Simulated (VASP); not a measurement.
# La in VASP: further runs

Runs on La. Level: r2SCAN. Tasks: single point.

Program: VASP 6.6.1. These are calculated values, not measurements. Logs are shortened: lines on timing, memory, paths and dates and some standing lists are left out, and cuts for length are marked.

## 1. The structure

The cell holds a slab with vacuum, 1 atom: a = 3.818 Å, b = 3.818 Å, c = 7.000 Å, α = 90.00°, β = 90.00°, γ = 120.00°.

The slab is cut from a database's or a generator's crystal, which needn't be the stable form of the element.

## 2. Single point, r2SCAN

The input, POSCAR:

```
La
1.0
    3.8179840613      0.0000000000      0.0000000000
   -1.9089920307      3.3064711884      0.0000000000
    0.0000000000      0.0000000000      7.0000000000
La
1
Direct
    0.0000000000      0.0000000000      0.5000000000
```

The input, INCAR.step1:

```
ALGO     = Normal         # electronic algorithm
DIPOL    = 0.5 0.5 0.500
EDIFF    = 1E-4           # SCF threshold, eV
ENCUT    = 520            # plane-wave cutoff, eV
GGA      = PE             # functional
IDIPOL   = 3            
ISMEAR   = -1             # smearing method
LASPH    = T              # aspherical terms in the spheres
LCHARG   = F              # write CHGCAR
LDIPOL   = T            
LREAL    = F              # projectors in reciprocal space
LWAVE    = T              # write WAVECAR
NBANDS   = 12             # bands
NELM     = 80             # most SCF steps
PREC     = Accurate       # precision mode
SIGMA    = 0.1            # smearing width, eV
```

The input, INCAR.step2:

```
ALGO     = Normal         # electronic algorithm
DIPOL    = 0.5 0.5 0.500
EDIFF    = 1E-7           # SCF threshold, eV
ENCUT    = 520            # plane-wave cutoff, eV
IDIPOL   = 3            
ISIF     = 2              # what is computed and relaxed
ISMEAR   = -1             # smearing method
ISTART   = 1            
LASPH    = T              # aspherical terms in the spheres
LCHARG   = T              # write CHGCAR
LDIPOL   = T            
LELF     = T              # ELF
LMIXTAU  = T            
LREAL    = F              # projectors in reciprocal space
LVACPOTAV= T            
LVHAR    = T            
LWAVE    = F              # write WAVECAR
METAGGA  = R2SCAN         # meta-GGA
NBANDS   = 12             # bands
NELM     = 80             # most SCF steps
PREC     = Accurate       # precision mode
SIGMA    = 0.1            # smearing width, eV
```

The input, KPOINTS:

```
k-points
0
Gamma
  11 11 1
```

Potentials or basis: VASP PAW PBE potentials, release 64 (La).

Started as:

```bash
$ cat potpaw_PBE.64/La/POTCAR > POTCAR
$ cp INCAR.step1 INCAR
$ mpirun -np 1 vasp_std > vasp.out
$ cp INCAR.step2 INCAR
$ mpirun -np 1 vasp_std > vasp.out
```

OUTCAR:

```text
EDIFF = 1E-7
   ENCUT = 520
   ISIF = 2
   ISMEAR = -1
   ISTART = 1
   LASPH = T
   LREAL = F
   METAGGA = R2SCAN
   NELM = 80
   PREC = Accurate

 ion  position               nearest neighbor table
   1  0.000  0.000  0.500-

  LATTYP: Found a hexagonal cell.
 ALAT       =     3.8179840613
 C/A-ratio  =     1.8334282929

  Lattice vectors:

 A1 = (   3.8179840613,   0.0000000000,   0.0000000000)
 A2 = (  -1.9089920307,   3.3064711884,   0.0000000000)
 A3 = (   0.0000000000,   0.0000000000,   7.0000000000)

Analysis of symmetry for initial positions (statically):
=====================================================================
 Subroutine PRICEL returns:
 Original cell was already a primitive cell.

 Routine SETGRP: Setting up the symmetry group for a
 hexagonal supercell.

 Subroutine GETGRP returns: Found 24 space group operations
 (whereof 24 operations were pure point group operations)
 out of a pool of 24 trial point group operations.

The static configuration has the point symmetry D_6h.

Analysis of symmetry for dynamics (positions and initial velocities):
=====================================================================
 Subroutine PRICEL returns:
 Original cell was already a primitive cell.

 Routine SETGRP: Setting up the symmetry group for a
 hexagonal supercell.

 Subroutine GETGRP returns: Found 24 space group operations
 (whereof 24 operations were pure point group operations)
 out of a pool of 24 trial point group operations.

The dynamic configuration has the point symmetry D_6h.

 Subroutine INISYM returns: Found 24 space group operations
 (whereof 24 operations are pure point group operations),
 and found     1 'primitive' translations

----------------------------------------------------------------------------------------

                                     Primitive cell

  volume of cell :      88.3684

  direct lattice vectors                    reciprocal lattice vectors
     3.817984061  0.000000000  0.000000000     0.261918328  0.151218617  0.000000000
    -1.908992031  3.306471188  0.000000000     0.000000000  0.302437234  0.000000000
     0.000000000  0.000000000  7.000000000     0.000000000  0.000000000  0.142857143

  length of vectors
     3.817984061  3.817984061  7.000000000     0.302437234  0.302437234  0.142857143

  position of ions in fractional coordinates (direct lattice)
     0.000000000  0.000000000  0.500000000

  ion indices of the primitive-cell ions
   primitive index   ion index
                 1           1

----------------------------------------------------------------------------------------

 KPOINTS: k-points

Automatic generation of k-mesh.
 Grid dimensions read from file:
 generate k-points for:   11   11    1

 Generating k-lattice:

  Cartesian coordinates                     Fractional coordinates (reciprocal lattice)
     0.023810757  0.013747147  0.000000000     0.090909091 -0.000000000  0.000000000
     0.000000000  0.027494294  0.000000000     0.000000000  0.090909091  0.000000000
     0.000000000  0.000000000  0.142857143     0.000000000  0.000000000  1.000000000

  Length of vectors
     0.027494294  0.027494294  0.142857143

  Shift w.r.t. Gamma in fractional coordinates (k-lattice)
     0.000000000  0.000000000  0.000000000

 Subroutine IBZKPT returns following result:
 ===========================================

 Found     16 irreducible k-points:

 Following reciprocal coordinates:
            Coordinates               Weight
  0.000000  0.000000  0.000000      1.000000
  0.090909  0.000000  0.000000      6.000000
  0.181818  0.000000  0.000000      6.000000
  0.272727  0.000000  0.000000      6.000000
  0.363636  0.000000  0.000000      6.000000
  0.454545  0.000000  0.000000      6.000000
[... 8 lines left out ...]
  0.272727  0.272727  0.000000      6.000000
  0.363636  0.272727  0.000000      6.000000
   k-points           NKPTS =     16   k-points in BZ     NKDIM =     16   number of bands    NBANDS=     12
   number of dos      NEDOS =    301   number of ions     NIONS =      1
   total plane-waves  NPLWV =  42336
   dimension x,y,z NGX =    28 NGY =   28 NGZ =   54
   dimension x,y,z NGXF=    56 NGYF=   56 NGZF=  108
   ions per type =               1
   NGX,Y,Z   is equivalent  to a cutoff of  12.19, 12.19, 12.82 a.u.
   NGXF,Y,Z  is equivalent  to a cutoff of  24.38, 24.38, 25.65 a.u.
 SYSTEM =  unknown system
   PREC   = accura    normal or accurate (medium, high low for compatibility)
   ISTART =      1    job   : 0-new  1-cont  2-samecut
   ICHARG =      0    charge: 1-file 2-atom 10-const
   ISPIN  =      1    spin polarized calculation?
   LNONCOLLINEAR =      F non collinear calculations
   LSORBIT =      F    spin-orbit coupling
   LASPH  =      T    aspherical Exc in radial PAW
   ENCUT  =  520.0 eV  38.22 Ry    6.18 a.u.   7.10  7.10 13.02*2*pi/ulx,y,z
   NELM   =     80;   NELMIN=  2; NELMDL=  0     # of ELM steps
   EDIFF  = 0.1E-06   stopping-criterion for ELM
   LREAL  =      F    real-space projection
   EDIFFG = 0.1E-05   stopping-criterion for IOM
   NSW    =      0    number of steps for IOM
   IBRION =     -1    ionic relax: 0-MD 1-quasi-New 2-CG
   NFREE  =      0    steps in history (QN), initial steepest desc. (CG)
   ISIF   =      2    stress and relaxation
   ISYM   =      2    0-nonsym 1-usesym 2-fastsym
   POTIM  = 0.5000    time-step for ionic-motion
   TEBEG  =    0.0;   TEEND  =   0.0 temperature during run
   PSTRESS=    0.0 pullay stress
   NELECT =      11.0000    total number of electrons
   NUPDOWN=      -1.0000    fix difference up-down
   EMIN   =  10.00;   EMAX   =-10.00  energy-range for DOS
   EFERMI =   0.00;   METHOD = LEGACY
   ISMEAR =    -1;   SIGMA  =   0.10  broadening in eV -4-tet -1-fermi 0-gaus
   EFERMI_NEDOS =   21; number of points for ismear=-14 and -15
   IALGO  =     38    algorithm
   IMIX   =      4    mixing-type and parameters
     AMIX     =   0.40;   BMIX     =  1.00
     AMIX_MAG =   1.60;   BMIX_MAG =  1.00
  volume/ion in A,a.u.               =      88.37       596.34
  Fermi-wavevector in a.u.,A,eV,Ry     =   0.817410  1.544681  9.090863  0.668160
  Thomas-Fermi vector in A             =   1.927853
   LORBIT       =      0    0 simple, 1 ext, 2 COOP (PROOUT), +10 PAW based schemes
   METAGGA = R2SCAN    functional components
   LHFCALC =     F    Hartree Fock is set to
   AEXX    =    0.0000 exact exchange contribution
   IVDW    =     0    specifies the selected vdW correction
   LEPSILON=     F    determine dielectric tensor
   LRPA    =     F    only Hartree local field effects (RPA)
 non-spin polarized calculation
  energy-cutoff  :      520.00
  volume of cell :       88.37
 maximum number of plane-waves:      2394
   NGX = 15   NGY = 15   NGZ = 27

 dipolmoment           0.000000      0.000000      0.000000 electrons x Angstroem

 number of electron      11.0000000 magnetization

 dipolmoment           0.000000      0.000000     -0.000000 electrons x Angstroem

 Free energy of the ion-electron system (eV)
  ---------------------------------------------------
  ext. energy  EPLUGINS =         0.00000000
  ---------------------------------------------------
  free energy    TOTEN  =       -28.37385136 eV

  energy without entropy =      -28.23638459  energy(sigma->0) =      -28.30511797

 E-fermi :   1.9884     XC(G=0):  -6.3092

 val. band max:        1.9654172513   @ k =   0.2727   0.1818   0.0000
 cond. band min:       2.0224043454   @ k =   0.2727   0.0909   0.0000
 fundamental gap:      0.0569870941
 Fermi energy:         1.9883890520

 k-point     1 :       0.0000    0.0000    0.0000
  band No.  band energies     occupation
      1     -32.7940      2.00000
      2     -16.1716      2.00000
      3     -15.4635      2.00000
      4     -15.4635      2.00000
      5      -0.6631      2.00000
      6       1.7476      1.83484
      7       2.9606      0.00012
      8       3.0825      0.00004
      9       3.4899      0.00000
     10       3.4899      0.00000
     11       3.5014      0.00000
     12       3.6145      0.00000

 k-point     2 :       0.0909    0.0000    0.0000
  band No.  band energies     occupation
      1     -32.7852      2.00000
      2     -16.1604      2.00000
      3     -15.5435      2.00000
      4     -15.4809      2.00000
      5      -0.4468      2.00000
      6       1.8559      1.57985
      7       2.8143      0.00052
      8       2.8642      0.00031
      9       3.4726      0.00000
     10       3.4752      0.00000
     11       3.5011      0.00000
     12       3.5840      0.00000

 k-point     3 :       0.1818    0.0000    0.0000
  band No.  band energies     occupation
      1     -32.7617      2.00000
      2     -16.1300      2.00000
      3     -15.7518      2.00000
      4     -15.5273      2.00000
      5       0.1143      2.00000
      6       2.0994      0.49557
      7       2.4747      0.01533
      8       2.5740      0.00571
      9       3.4299      0.00000
     10       3.4449      0.00000
     11       3.5339      0.00000
     12       3.6238      0.00000

 k-point     4 :       0.2727    0.0000    0.0000
  band No.  band energies     occupation
      1     -32.7306      2.00000
      2     -16.0898      2.00000
      3     -16.0121      2.00000
      4     -15.5870      2.00000
      5       0.6733      2.00000
      6       2.1231      0.41266
      7       2.1892      0.23676
      8       2.7886      0.00067
      9       3.3646      0.00000
     10       3.4306      0.00000
     11       3.5843      0.00000
     12       3.6334      0.00000

 k-point     5 :       0.3636    0.0000    0.0000
  band No.  band energies     occupation
      1     -32.7017      2.00000
      2     -16.2405      2.00000
      3     -16.0524      2.00000
      4     -15.6410      2.00000
      5       0.7495      1.99999
      6       1.8580      1.57285
      7       2.6425      0.00288
      8       3.1761      0.00001
      9       3.3040      0.00000
     10       3.4226      0.00000
     11       3.6060      0.00000
     12       3.6335      0.00000
[... 108 lines left out ...]
      1     -32.6911      2.00000
      2     -16.2125      2.00000
      3     -16.0386      2.00000
      4     -15.7859      2.00000
      5       1.5432      1.97696
      6       1.9654      1.11436
      7       2.3762      0.04055
      8       3.1126      0.00003
      9       3.1541      0.00002
     10       3.4361      0.00000
     11       3.5656      0.00000
     12       3.5774      0.00000

 k-point    14 :       0.3636    0.1818    0.0000
  band No.  band energies     occupation
      1     -32.6765      2.00000
      2     -16.2906      2.00000
      3     -16.0198      2.00000
      4     -15.8496      2.00000
      5       1.4259      1.99281
      6       1.8988      1.42038
      7       3.0369      0.00006
      8       3.1239      0.00002
      9       3.3412      0.00000
     10       3.4398      0.00000
     11       3.5512      0.00000
     12       3.5779      0.00000

 k-point    15 :       0.2727    0.2727    0.0000
  band No.  band energies     occupation
      1     -32.6753      2.00000
      2     -16.2229      2.00000
      3     -16.0181      2.00000
      4     -15.9367      2.00000
      5       2.0546      0.68042
      6       2.0711      0.60832
      7       2.5482      0.00738
      8       2.8708      0.00029
      9       3.3230      0.00000
     10       3.4291      0.00000
     11       3.5340      0.00000
     12       3.5700      0.00000

 k-point    16 :       0.3636    0.2727    0.0000
  band No.  band energies     occupation
      1     -32.6693      2.00000
      2     -16.1995      2.00000
      3     -16.0204      2.00000
      4     -16.0105      2.00000
      5       2.1523      0.32506
      6       2.1749      0.26814
      7       2.6592      0.00244
      8       2.8682      0.00030
      9       3.3279      0.00000
     10       3.4704      0.00000
     11       3.5089      0.00000
     12       3.5681      0.00000

------------------------ aborting loop because EDIFF is reached ----------------------------------------

  FORCE on cell =-STRESS in cart. coord.  units (eV):
  Direction    XX          YY          ZZ          XY          YZ          ZX
  --------------------------------------------------------------------------------------
  -------------------------------------------------------------------------------------
  Total       -1.5434244     -1.5434244     -0.3365513      0.0000000      0.0000000      0.0000000
  in kB      -27.9833074    -27.9833074     -6.1018983      0.0000000      0.0000000      0.0000000
  external PRESSURE =     -20.6895044 kB  Pullay stress =       0.0000000 kB

 VOLUME and BASIS-vectors are now :
 -----------------------------------------------------------------------------
  energy-cutoff  :      520.00
  volume of cell :       88.37
      direct lattice vectors                 reciprocal lattice vectors
     3.817984061  0.000000000  0.000000000     0.261918328  0.151218617  0.000000000
    -1.908992031  3.306471188  0.000000000     0.000000000  0.302437234  0.000000000
     0.000000000  0.000000000  7.000000000     0.000000000  0.000000000  0.142857143

 POSITION                                       TOTAL-FORCE (eV/Angst)
 -----------------------------------------------------------------------------------
      0.00000      0.00000      3.50000         0.000000      0.000000      0.000000
 -----------------------------------------------------------------------------------
    total drift:                               -0.000000     -0.000000     -0.000000

  FREE ENERGIE OF THE ION-ELECTRON SYSTEM (eV)
  ---------------------------------------------------
  free  energy   TOTEN  =       -28.3738513605 eV

  energy  without entropy=      -28.2363845853  energy(sigma->0) =      -28.30511797
```

Wall time 55 s (1 thread of Intel Xeon 6975P-C (Granite Rapids), shared host); peak memory 0.21 GiB.

What came out:

- Free energy: -28.3739 eV
- Band gap on the k mesh: none (metal or under the smearing width)

Levels at points of the mesh, in eV from the Fermi level:
```tsv
k point	band 2	band 3	band 4	band 5	band 6	band 7	band 8	band 9	band 10	band 11
(0.00, 0.00, 0.00)	-18.16	-17.45	-17.45	-2.65	-0.24	0.97	1.09	1.50	1.50	1.51
```

Caveat: the PAW data sets were made with another functional, which shifts forces and pressure a little.

## 3. Single point, r2SCAN

POSCAR is that of step 2.

The input, INCAR.step1:

```
SYSTEM = La
ALGO = Normal ; DIPOL = 0.5 0.5 0.500
EDIFF = 1E-4 ; ENCUT = 520
GGA = PE ; IDIPOL = 3
ISMEAR = -5 ; LASPH = .TRUE.
LCHARG = .FALSE. ; LDIPOL = .TRUE.
LREAL = .FALSE. ; LWAVE = .TRUE.
NBANDS = 12 ; NELM = 60
PREC = Accurate ; SIGMA = 0.1
```

The input, INCAR.step2:

```
SYSTEM = La
ALGO = Normal ; DIPOL = 0.5 0.5 0.500
EDIFF = 1E-7 ; ENCUT = 520
IDIPOL = 3 ; ISIF = 2
ISMEAR = -5 ; ISTART = 1
LASPH = .TRUE. ; LCHARG = .FALSE.
LDIPOL = .TRUE. ; LMIXTAU = .TRUE.
LREAL = .FALSE. ; LWAVE = .FALSE.
METAGGA = R2SCAN ; NBANDS = 12
NELM = 60 ; PREC = Accurate
SIGMA = 0.1
```

The input, KPOINTS:

```
k-points
0
G
  11 11 1
  0 0 0
```

Potentials or basis: VASP PAW PBE potentials, release 64 (La).

Started as:

```bash
$ cat potpaw_PBE.64/La/POTCAR > POTCAR
$ cp INCAR.step1 INCAR
$ mpirun -np 1 vasp_std > vasp.out
$ cp INCAR.step2 INCAR
$ mpirun -np 1 vasp_std > vasp.out
```

It took 51 s on 1 thread of Intel Xeon 6975P-C (Granite Rapids), shared host; peak memory 0.21 GiB.

The run converged. Its results:

```yaml
Free_energy: -28.3009 eV
Band_gap_on_the_k_mesh: none (metal or under the smearing width)
```

Levels at points of the mesh, in eV from the Fermi level:
```tsv
k point	band 3	band 4	band 5	band 6	band 7	band 8	band 9	band 10
(0.00, 0.00, 0.00)	-17.46	-17.46	-2.62	-0.14	0.96	1.07	1.49	1.49
```

Caveat: the PAW data sets were made with another functional, which shifts forces and pressure a little; tetrahedron occupations give inexact forces and stress in metals.

The «fundamental gap» in VASP's log is the distance between the sampled levels on either side of the Fermi energy, which even a metal has on a finite mesh.

A closer look at the VASP input:

There is a warning in the output of one of the VASP runs behind these results (La, r2SCAN, 11×11×1 mesh):

```
The minimum charge density times volume of the cell along the axis
of the dipole correction is larger 1E-1, which could mean that your
workfunction is not accurate as there is no field free region in
your cell. Please consider either increasing the size of your cell
along the dipole correction (vacuum dimension) or perhaps
increasing the precision of your calculation.
```

The vacuum is too thin. The density hasn't died away where the dipole correction puts its step in the potential, so the correction isn't reliable.

The run was repeated with 8 Å more vacuum around the slab, and nothing else changed.

The warning no longer appears.

|  | first run | second run |
| --- | --- | --- |
| energy per atom, σ → 0 (eV) | -28.3009 | -28.2952 |

With the change the energy per atom rises by 0.0057 eV. As far as this setting goes, the second run's values are the better ones. The other settings are as before, and weren't tested. The second run is a new one, and none of those above.

Both runs used VASP 6.6.1, the later one in a build with local bug fixes that don't change this comparison. The second took 272 s on one core of an Intel Xeon 6975P-C, on a shared host.
